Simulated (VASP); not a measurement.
# GaAs (F-43m) in VASP: further runs

GaAs is run at these levels: r2SCAN, PBE; tasks: dielectric tensor, G0W0 quasiparticle levels.

All numbers are computed with VASP 6.6.1; they aren't measurements. Logs are shortened: lines on timing, memory, paths and dates and some standing lists are left out, and cuts for length are marked.

## (1) The cell of the first run

Symmetry: F-43m, No. 216, cubic system. The conventional cell has a = 5.666 Å, b = 5.666 Å, c = 5.666 Å, α = 90.00°, β = 90.00°, γ = 90.00°. Within 3.2 Å of Ga (site symmetry -43m) lie 4 As at 2.45 Å. As (site symmetry -43m) has 4 Ga at 2.45 Å within 3.2 Å.

## (2) Dielectric tensor, r2SCAN

Input file INCAR:

```
SYSTEM = GaAs
ALGO     = Normal         ! electronic algorithm
EDIFF    = 1E-8           ! SCF threshold, eV
ENCUT    = 520            ! plane-wave cutoff, eV
ISIF     = 2              ! what is computed and relaxed
ISMEAR   = 0              ! smearing method
LASPH    = .True.         ! aspherical terms in the spheres
LCALCEPS = .True.       
LCHARG   = .False.        ! write CHGCAR
LMIXTAU  = .True.       
LREAL    = .False.        ! projectors in reciprocal space
LWAVE    = .False.        ! write WAVECAR
METAGGA  = R2SCAN         ! meta-GGA
NELM     = 100            ! most SCF steps
PREC     = Accurate       ! precision mode
SIGMA    = 0.01           ! smearing width, eV
```

Input file KPOINTS:

```
k-points
0
Gamma
  6 6 6
  0 0 0
```

Input file POSCAR:

```
GaAs
1.0
    0.0000000000      2.8330850955      2.8330850955
    2.8330850955      0.0000000000      2.8330850955
    2.8330850955      2.8330850955      0.0000000000
Ga As
1 1
Direct
    0.0000000000      0.0000000000      0.0000000000
    0.2500000000      0.2500000000      0.2500000000
```

Potentials or basis: VASP PAW PBE potentials, release 64 (Ga_d, As).

On the command line:

```console
$ cat potpaw_PBE.64/Ga_d/POTCAR potpaw_PBE.64/As/POTCAR > POTCAR
$ mpirun -np 1 vasp_std > vasp.out
```

OUTCAR:

```text
SYSTEM = GaAs
   EDIFF = 1E-8
   ENCUT = 520
   ISIF = 2
   ISMEAR = 0
   LASPH = .True.
   LREAL = .False.
   METAGGA = R2SCAN
   NELM = 100
   PREC = Accurate

 ion  position               nearest neighbor table
   1  0.000  0.000  0.000-   2 2.45   2 2.45   2 2.45   2 2.45
   2  0.250  0.250  0.250-   1 2.45   1 2.45   1 2.45   1 2.45

  LATTYP: Found a face centered cubic cell.
 ALAT       =     5.6661701910

  Lattice vectors:

 A1 = (   0.0000000000,   2.8330850955,   2.8330850955)
 A2 = (   2.8330850955,   0.0000000000,   2.8330850955)
 A3 = (   2.8330850955,   2.8330850955,   0.0000000000)

Analysis of symmetry for initial positions (statically):
=====================================================================
 Subroutine PRICEL returns:
 Original cell was already a primitive cell.

 Routine SETGRP: Setting up the symmetry group for a
 face centered cubic supercell.

 Subroutine GETGRP returns: Found 24 space group operations
 (whereof 24 operations were pure point group operations)
 out of a pool of 48 trial point group operations.

The static configuration has the point symmetry T_d .

Analysis of symmetry for dynamics (positions and initial velocities):
=====================================================================
 Subroutine PRICEL returns:
 Original cell was already a primitive cell.

 Routine SETGRP: Setting up the symmetry group for a
 face centered cubic supercell.

 Subroutine GETGRP returns: Found 24 space group operations
 (whereof 24 operations were pure point group operations)
 out of a pool of 48 trial point group operations.

The dynamic configuration has the point symmetry T_d .

 Subroutine INISYM returns: Found 24 space group operations
 (whereof 24 operations are pure point group operations),
 and found     1 'primitive' translations

----------------------------------------------------------------------------------------

                                     Primitive cell

  volume of cell :      45.4788

  direct lattice vectors                    reciprocal lattice vectors
     0.000000000  2.833085095  2.833085095    -0.176486051  0.176486051  0.176486051
     2.833085095  0.000000000  2.833085095     0.176486051 -0.176486051  0.176486051
     2.833085095  2.833085095  0.000000000     0.176486051  0.176486051 -0.176486051

  length of vectors
     4.006587365  4.006587365  4.006587365     0.305682807  0.305682807  0.305682807

[... 127 lines left out ...]

 k-point     1 :       0.0000    0.0000    0.0000
  band No.  band energies     occupation
      1     -11.6107      2.00000
      2     -11.6099      2.00000
      3     -11.6091      2.00000
      4     -11.5223      2.00000
      5     -11.5223      2.00000
      6      -9.5378      2.00000
      7       3.6234      2.00000
      8       3.6235      2.00000
      9       3.6240      2.00000
     10   10000.0000      0.00000
     11   10000.0000      0.00000
     12   10000.0000      0.00000
     13   10000.0000      0.00000
[... 354 lines left out ...]
  band No.  band energies     occupation
      1     -11.6805      2.00000
      2     -11.5879      2.00000
      3     -11.5855      2.00000
      4     -11.5306      2.00000
      5     -11.5165      2.00000
      6      -8.3951      2.00000
      7      -1.1775      2.00000
      8       1.7480      2.00000
      9       2.0156      2.00000
     10   10000.0000      0.00000
     11   10000.0000      0.00000
     12   10000.0000      0.00000
     13   10000.0000      0.00000

 [... further k-points ...]

------------------------ aborting loop because EDIFF is reached ----------------------------------------

            Ionic dipole moment: p[ion]=(     7.08271     7.08271     7.08271 ) |e| Angst

 Total electronic dipole moment: p[elc]=(     0.02090     0.02090     0.04605 ) |e| Angst

 MACROSCOPIC STATIC DIELECTRIC TENSOR (including local field effects)
 ------------------------------------------------------
          11.033066     0.000000     0.000000
           0.000000    11.033066     0.000000
           0.000000     0.000000    11.033066
 ------------------------------------------------------

 PIEZOELECTRIC TENSOR (including local field effects) (e Angst)
          XX          YY          ZZ          XY          YZ          ZX
  --------------------------------------------------------------------------------
  x     0.00000     0.00000     0.00000     0.00000    -2.33796     0.00000
  y     0.00000     0.00000     0.00000     0.00000    -0.00000    -2.33796
  z     0.00000     0.00000     0.00000    -2.33796     0.00000    -0.00000

 PIEZOELECTRIC TENSOR (including local field effects) (C/m^2)
          XX          YY          ZZ          XY          YZ          ZX
  --------------------------------------------------------------------------------
  x     0.00000     0.00000     0.00000     0.00000    -0.82364     0.00000
  y     0.00000     0.00000     0.00000     0.00000    -0.00000    -0.82364
  z     0.00000     0.00000     0.00000    -0.82364     0.00000    -0.00000

 BORN EFFECTIVE CHARGES (including local field effects) (in |e|, cummulative output)
 ---------------------------------------------------------------------------------
 ion    1
    1     2.14246     0.00000    -0.00000
    2     0.00000     2.14246     0.00000
    3    -0.00000     0.00000     2.14246
 ion    2
    1    -2.14246     0.00000     0.00000
    2     0.00000    -2.14246    -0.00000
    3     0.00000    -0.00000    -2.14246

  FORCE on cell =-STRESS in cart. coord.  units (eV):
  Direction    XX          YY          ZZ          XY          YZ          ZX
  --------------------------------------------------------------------------------------
  -------------------------------------------------------------------------------------
  Total        0.0327671      0.0327671      0.0327671      0.0000000      0.0000000      0.0000000
  in kB        1.1543550      1.1543550      1.1543550      0.0000000      0.0000000      0.0000000
  external PRESSURE =       1.1543550 kB  Pullay stress =       0.0000000 kB

 VOLUME and BASIS-vectors are now :
 -----------------------------------------------------------------------------
  energy-cutoff  :      520.00
  volume of cell :       45.48
      direct lattice vectors                 reciprocal lattice vectors
     0.000000000  2.833085095  2.833085095    -0.176486051  0.176486051  0.176486051
     2.833085095  0.000000000  2.833085095     0.176486051 -0.176486051  0.176486051
     2.833085095  2.833085095  0.000000000     0.176486051  0.176486051 -0.176486051

 POSITION                                       TOTAL-FORCE (eV/Angst)
 -----------------------------------------------------------------------------------
      0.00000      0.00000      0.00000        -0.000000     -0.000000     -0.000000
      1.41654      1.41654      1.41654         0.000000      0.000000      0.000000
 -----------------------------------------------------------------------------------
    total drift:                                0.000001      0.000001      0.000001

  FREE ENERGIE OF THE ION-ELECTRON SYSTEM (eV)
  ---------------------------------------------------
  free  energy   TOTEN  =       -27.0365298525 eV

  energy  without entropy=      -27.0365298525  energy(sigma->0) =      -27.03652985
```

It took 44 min on 1 thread of Intel Xeon 6975P-C (Granite Rapids), shared host; peak memory 0.32 GiB.

Results:

```yaml
Band_gap_on_the_k_mesh: 0.94 eV
Electronic_dielectric_tensor_diagonal: 11.03
Born_charges_mean_of_the_diagonal: Ga +2.14; As -2.14 e
```

Electronic dielectric tensor:
```
11.03  0.00  0.00
 0.00 11.03  0.00
 0.00  0.00 11.03
```

Born effective charge tensors (e):
atom 1, Ga
```
2.14 0.00 0.00
0.00 2.14 0.00
0.00 0.00 2.14
```
atom 2, As
```
-2.14  0.00  0.00
 0.00 -2.14  0.00
 0.00  0.00 -2.14
```

Dipole moments of the cell (e·Å, modulo the quantum; the electronic one includes what the last applied field induces): ionic 7.083, 7.083, 7.083; electronic 0.021, 0.021, 0.046

Caveat: the PAW data sets were made with another functional, which shifts forces and pressure a little. A k mesh can miss the band edges.

## (3) G0W0 quasiparticle levels, PBE

This run uses another cell than the first one, of 20.75 Å³/atom.

Input file POSCAR:

```
GaAs
1.0
    0.0000000000      2.7480925426      2.7480925426
    2.7480925426      0.0000000000      2.7480925426
    2.7480925426      2.7480925426      0.0000000000
Ga As
1 1
Direct
    0.0000000000      0.0000000000      0.0000000000
    0.2500000000      0.2500000000      0.2500000000
```

Input file INCAR.step1:

```
SYSTEM = GaAs
PREC     = Accurate       ! precision mode
ENCUT    = 500            ! plane-wave cutoff, eV
EDIFF    = 1E-8           ! SCF threshold, eV
ISMEAR   = 0              ! smearing method
SIGMA    = 0.01           ! smearing width, eV
LREAL    = .False.        ! projectors in reciprocal space
LASPH    = .True.         ! aspherical terms in the spheres
NELM     = 80             ! most SCF steps
ALGO     = Normal         ! electronic algorithm
LWAVE    = .True.         ! write WAVECAR
LCHARG   = .False.        ! write CHGCAR
GGA      = PE             ! functional
```

Input file INCAR.step2:

```
SYSTEM = GaAs
PREC     = Accurate       ! precision mode
ENCUT    = 500            ! plane-wave cutoff, eV
EDIFF    = 1E-8           ! SCF threshold, eV
ISMEAR   = 0              ! smearing method
SIGMA    = 0.01           ! smearing width, eV
LREAL    = .False.        ! projectors in reciprocal space
LASPH    = .True.         ! aspherical terms in the spheres
NELM     = 1              ! most SCF steps
ALGO     = Exact          ! electronic algorithm
LWAVE    = .True.         ! write WAVECAR
LCHARG   = .False.        ! write CHGCAR
GGA      = PE             ! functional
NBANDS   = 182            ! bands
LOPTICS  = .True.         ! frequency-dependent dielectric function
ISTART   = 1
```

Input file INCAR.step3:

```
SYSTEM = GaAs
PREC     = Accurate       ! precision mode
ENCUT    = 500            ! plane-wave cutoff, eV
EDIFF    = 1E-8           ! SCF threshold, eV
ISMEAR   = 0              ! smearing method
SIGMA    = 0.01           ! smearing width, eV
LREAL    = .False.        ! projectors in reciprocal space
LASPH    = .True.         ! aspherical terms in the spheres
ALGO     = EVGW0          ! electronic algorithm
LWAVE    = .False.        ! write WAVECAR
LCHARG   = .False.        ! write CHGCAR
GGA      = PE             ! functional
NELMGW   = 1            
NBANDS   = 182            ! bands
ENCUTGW  = 150.0          ! cutoff of the response function
NOMEGA   = 96             ! frequency points
PRECFOCK = Fast         
ISTART   = 1            
NBANDSGW = 17           
OMEGAMAX = 20
```

Input file KPOINTS:

```
regular mesh
0
Gamma
  4 4 4
  0 0 0
```

Potentials or basis: VASP PAW PBE potentials, release 64 (Ga_d_GW, As_GW).

On the command line:

```console
$ cat potpaw_PBE.64/Ga_d_GW/POTCAR potpaw_PBE.64/As_GW/POTCAR > POTCAR
$ cp INCAR.step1 INCAR
$ mpirun -np 1 vasp_std > vasp.out
$ cp INCAR.step2 INCAR
$ mpirun -np 1 vasp_std > vasp.out
$ cp INCAR.step3 INCAR
$ mpirun -np 1 vasp_std > vasp.out
```

OUTCAR:

```text
SYSTEM = GaAs
   PREC = Accurate
   ENCUT = 500
   EDIFF = 1E-8
   ISMEAR = 0
   LREAL = .False.
   LASPH = .True.
   GGA = PE
   NELMGW = 1
   ENCUTGW = 150.0
   PRECFOCK = Fast
   ISTART = 1

 ion  position               nearest neighbor table
   1  0.000  0.000  0.000-   2 2.38   2 2.38   2 2.38   2 2.38
   2  0.250  0.250  0.250-   1 2.38   1 2.38   1 2.38   1 2.38

  LATTYP: Found a face centered cubic cell.
 ALAT       =     5.4961850852

  Lattice vectors:

 A1 = (   0.0000000000,   2.7480925426,   2.7480925426)
 A2 = (   2.7480925426,   0.0000000000,   2.7480925426)
 A3 = (   2.7480925426,   2.7480925426,   0.0000000000)

Analysis of symmetry for initial positions (statically):
=====================================================================
 Subroutine PRICEL returns:
 Original cell was already a primitive cell.

 Routine SETGRP: Setting up the symmetry group for a
 face centered cubic supercell.

 Subroutine GETGRP returns: Found 24 space group operations
[... 123 lines left out ...]
  Thomas-Fermi vector in A             =   2.373647
   LORBIT       =      0    0 simple, 1 ext, 2 COOP (PROOUT), +10 PAW based schemes
   GGA     = PE    functional components
   LHFCALC =     T    Hartree Fock is set to
   PRECFOCK=fast      Normal, Fast or Accurate (Low or Medium for compatibility)
   ENCUT4O =  -1.0   cutoff for four orbital integrals eV
   NKREDX  =     1    reduce k-point grid by
   NKREDY  =     1    reduce k-point grid by
   NKREDZ  =     1    reduce k-point grid by
   AEXX    =    1.0000 exact exchange contribution
   HFSCREEN=    0.0000 screening length (either q_TF or 0.3 A-1)
   HFSCREENC=   0.0000 screening length for correlation (either q_TF or 0.3 A-1)
   ENCUTFOCK=  -1.0 apply spherical cutoff to Coloumb kernel
   IVDW    =     0    specifies the selected vdW correction
   LEPSILON=     F    determine dielectric tensor
   LRPA    =     F    only Hartree local field effects (RPA)
   LRPAFORCE           =     F    calculate RPA forces
   ENCUTGW             = 150.0    cutoff for response function in eV
   ENCUTGWSOFT         = 120.0    soft cutoff for Coulomb kernel in GW response function in eV
   ENCUTLF             =  -1.0    cutoff for local field effects
   NELMGW              =     1    number of iterations in solving QP/BSE equation
   NELMHF              =     1    number of iterations in the inner HF iteration
   NKREDLFX            =     1    NKREDLFY  =   1   NKREDLFZ  =   1
 non-spin polarized calculation
 Gauss-broadening in eV      SIGMA  =   0.01
  energy-cutoff  :      500.00
  volume of cell :       41.51
 maximum number of plane-waves:      1067
  NGX = 16; NGY = 16; NGZ = 16
   NGX = 15   NGY = 15   NGZ = 15
 maximum number of plane-waves:       190

 QP shifts <psi_nk| G(iteration)W_0 |psi_nk>: iteration 1
 for sc-GW calculations column KS-energies equals QP-energies in previous step
 and V_xc(KS)=  KS-energies - (<T + V_ion + V_H > + <T+V_H+V_ion>^1  + <V_x>^1)

 k-point   1 :       0.0000    0.0000    0.0000
  band No.  KS-energies  QP-energies   sigma(KS)   V_xc(KS)     V^pw_x(r,r')   Z            occupation Imag(sigma)

      1     -10.3065     -12.5860     -25.0111     -21.6797     -34.9894       0.6843       2.0000       0.1755
      2     -10.3065     -12.5860     -25.0111     -21.6797     -34.9894       0.6843       2.0000       0.1755
      3     -10.3065     -12.5860     -25.0111     -21.6797     -34.9894       0.6843       2.0000       0.1755
      4     -10.2055     -12.5139     -25.1723     -21.8060     -35.1309       0.6857       2.0000       0.1454
      5     -10.2055     -12.5139     -25.1723     -21.8060     -35.1309       0.6857       2.0000       0.1454
      6      -8.6522      -9.1578     -12.0360     -11.2569     -18.4000       0.6490       2.0000       0.9072
[... 143 lines left out ...]
      3     -10.2491     -12.5401     -25.1074     -21.7657     -35.0938       0.6856       2.0000       0.1665
      4     -10.2198     -12.5242     -25.1444     -21.7851     -35.1077       0.6860       2.0000       0.1486
      5     -10.2009     -12.5078     -25.1687     -21.8095     -35.1351       0.6867       2.0000       0.1447
      6      -5.6629      -6.1683     -13.4550     -12.7458     -19.0415       0.7126       2.0000       0.6324
[... 9 lines left out ...]
     16      18.5694      18.5433      -9.9042      -9.8696      -3.5431       0.7542       0.0000      -0.6292
     17      18.9713      18.9966     -10.3056     -10.3399      -3.6952       0.7413       0.0000      -0.6257
```

OUTCAR.step1:

```text
SYSTEM = GaAs
   PREC = Accurate
   ENCUT = 500
   EDIFF = 1E-8
   ISMEAR = 0
   LREAL = .False.
   LASPH = .True.
[... 329 lines left out ...]
      0.00000      0.00000      0.00000        -0.000000     -0.000000     -0.000000
      1.37405      1.37405      1.37405         0.000000      0.000000      0.000000
 -----------------------------------------------------------------------------------
    total drift:                                0.000012      0.000012      0.000012

  FREE ENERGIE OF THE ION-ELECTRON SYSTEM (eV)
  ---------------------------------------------------
  free  energy   TOTEN  =        -7.8936450680 eV

  energy  without entropy=       -7.8936450680  energy(sigma->0) =       -7.89364507
```

OUTCAR.step2:

```text
SYSTEM = GaAs
   PREC = Accurate
   ENCUT = 500
   EDIFF = 1E-8
[... 729 lines left out ...]
  --------------------------------------------------------------------------------------------------------------
     0.00000    34.69725    34.69725    34.69725    -0.00000    -0.00000    -0.00000
     1.89287    32.62286    32.62286    32.62286    -0.00000    -0.00000    -0.00000
     3.78574    15.09336    15.09336    15.09336    -0.00000    -0.00000    -0.00000
     5.67862   -16.02376   -16.02376   -16.02376     0.00000     0.00000     0.00000
     7.57149    -4.89463    -4.89463    -4.89463     0.00000     0.00000     0.00000
     9.46436    -0.68117    -0.68117    -0.68117    -0.00000     0.00000     0.00000
[... 92 lines left out ...]
   185.50144     0.98277     0.98277     0.98277     0.00000     0.00000     0.00000
   187.39432     0.98317     0.98317     0.98317     0.00000     0.00000     0.00000
```

Wall time 1.8 min (1 thread of Intel Xeon 6975P-C (Granite Rapids), shared host); peak memory 0.48 GiB.

Results:

```yaml
Quasiparticle_gap: 1.65 eV
Least_direct_quasiparticle_gap: 2.16 eV
Band_gap_of_the_starting_levels_on_the_mesh: 1.16 eV
Least_direct_gap_of_the_starting_levels_on_the_mesh: 1.16 eV
```

Caveat: the k points lie up to 0.50 Å⁻¹ apart; the cutoff is under 1.25 times the usual one of these potentials, so pressure, stress and relaxed cells hold a basis-set (Pulay) error; screening cutoff and mesh are small and nothing is extrapolated, so the quasiparticle values aren't converged.

Refining the calculation:

There is a warning in the output of one of the VASP runs behind these results (GaAs, r2SCAN, 6×6×6 mesh):

```
One or more components of EFIELD_PEAD are too large for comfort. In
all probability, you are too near to the onset of Zener tunneling.
Possible SOLUTIONS:
) Choose a smaller electric field.
) Use a less dense grid of k-points.
```

The finite field is too strong for this gap and k mesh. Near the onset of Zener tunnelling the polarised state is no longer stable, and the response needn't be linear. A weaker field also needs a tight EDIFF, as the signal shrinks with it.

So the calculation was run again with this line in the INCAR, all else as before:

```
EFIELD_PEAD = 0.002 0.002 0.002
```

The warning no longer appears.

|  | first run | second run |
| --- | --- | --- |
| electronic dielectric constant, mean of the diagonal | 11.03 | 10.81 |
| largest Born charge in size, mean of the diagonal (e) | 2.14 | 2.12 |

With the change the dielectric constant falls by 0.22 (2.0 %). The weaker field's signal is nearer the noise of the electronic convergence, so the difference is a guide to the uncertainty rather than a correction.

Both runs used VASP 6.6.1, the later one in a build with local bug fixes that don't change this comparison. The second took 9.5 min on one core of an Intel Xeon 6975P-C, on a shared host.
